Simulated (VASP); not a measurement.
The system is ScInTeSe.

```
CELL_PARAMETERS angstrom
4.15965 0.03062 0.00927
-2.05331 3.46037 -0.04529
0.03617 -0.18313 15.96420
ATOMIC_POSITIONS crystal
Sc 0.97504 0.98352 0.26479
Sc 0.97081 0.99445 0.72435
In 0.31307 0.65398 0.51269
In 0.60614 0.28067 0.99146
Te 0.36952 0.67528 0.16261
Te 0.33740 0.64784 0.84129
Se 0.68773 0.33169 0.35671
Se 0.68414 0.32247 0.64648
```

The cell was built by a generator and needn't be a form met in nature.

```yaml
Program: VASP 6.6.1
Task: relaxation of cell and atoms
Functional: PBE
Potentials_or_basis: VASP PAW PBE potentials, release 64 (Sc_sv, In_d, Te, Se)
Cutoff: 520 eV
k_mesh: 6 × 6 × 2
Occupations: gaussian, width 0.15 eV
Spin: no spin polarisation
```

At the start: pressure 1.2 GPa; volume 28.84 Å³/atom.

Question: Where does the relaxation end?

Answer: Over 27 steps the energy falls by 66.1 meV/atom and the volume is 28.39 Å³/atom (-1.6 %); space group Cm (No. 8, to 0.05 Å).

Step by step:
```tsv
step	energy change (eV)	largest force (eV/Å)	pressure (GPa)	volume (Å³)
1	0.0000	1.7247	1.16	230.76
2	-0.3020	0.6604	-1.03	237.74
3	-0.3209	0.4773	-1.49	239.95
4	-0.4213	0.3901	-0.25	231.58
5	-0.4333	0.5687	0.63	226.92
6	-0.4755	0.3829	0.48	226.55
7	-0.4814	0.3412	0.35	226.38
8	-0.4960	0.1354	-0.29	228.99
9	-0.4961	0.1305	-0.31	229.23
10	-0.5034	0.1214	-0.05	227.71
11	-0.5048	0.1504	0.14	226.82
12	-0.5116	0.1278	0.15	226.99
13	-0.5202	0.0837	-0.04	227.52
14	-0.5202	0.1082	-0.10	227.46
15	-0.5203	0.0826	0.00	227.49
16	-0.5238	0.0579	-0.11	227.62
17	-0.5243	0.0580	-0.10	227.66
18	-0.5246	0.0646	-0.16	227.73
19	-0.5260	0.0421	0.17	226.07
20	-0.5262	0.0664	0.13	226.40
21	-0.5277	0.0386	0.13	226.52
22	-0.5277	0.0517	0.09	226.55
23	-0.5277	0.0587	0.09	226.54
24	-0.5277	0.0524	0.10	226.55
25	-0.5281	0.0330	-0.14	227.63
26	-0.5283	0.0384	-0.07	227.27
27	-0.5288	0.0273	-0.08	227.12
```

Final structure:
```cif
data_structure
_symmetry_space_group_name_H-M 'P 1'
_symmetry_Int_Tables_number 1
_cell_length_a 4.0671
_cell_length_b 4.0742
_cell_length_c 15.8295
_cell_angle_alpha 90.068
_cell_angle_beta 90.014
_cell_angle_gamma 120.015
_cell_volume 227.12
loop_
_atom_site_label
_atom_site_type_symbol
_atom_site_fract_x
_atom_site_fract_y
_atom_site_fract_z
_atom_site_occupancy
Sc1 Sc 0.99850 0.98964 0.26339 1
Sc2 Sc 0.98976 0.98427 0.73685 1
In1 In 0.33040 0.65583 0.49963 1
In2 In 0.65064 0.31327 0.00000 1
Te1 Te 0.32893 0.65393 0.15153 1
Te2 Te 0.32162 0.64998 0.84881 1
Se1 Se 0.66653 0.32447 0.35467 1
Se2 Se 0.65748 0.31851 0.64550 1
```

Timing: the PBE cell relaxation behind this (8 atoms in its input) needed 8.4 min of wall time on 4 MPI ranks of Intel Xeon 6975P-C (Granite Rapids). Command: `mpirun -np 4 vasp_std > vasp.out`. The host was shared with other jobs, which can slow a run.

Refining the calculation:

There is a warning in the output of the VASP run above:

```
You have a (more or less) 'small supercell' and for smaller cells
it is recommended to use the reciprocal-space projection scheme!
The real-space optimization is not efficient for small cells and it
is also less accurate ...
Therefore, set LREAL=.FALSE. in the INCAR file.
```

LREAL = Auto evaluates the projectors on a real-space grid. That approximation is meant to save time in large cells, and LREAL = .FALSE. avoids its error.

So the calculation was run again with this line in the INCAR, all else as before:

```
LREAL = .FALSE.
```

The warning no longer appears.

|  | first run | second run |
| --- | --- | --- |
| relaxed volume per atom (Å³) | 28.39 | 28.34 |
| relaxed length of the first cell vector (Å) | 4.067 | 4.067 |
| relaxed length of the second cell vector (Å) | 4.074 | 4.068 |
| relaxed length of the third cell vector (Å) | 15.829 | 15.823 |

Here the values hardly move, which could only be known by checking.

Both runs used VASP 6.6.1, the later one in a build with local bug fixes. The second took 57 min on one core of an Intel Xeon 6975P-C, on a shared host.
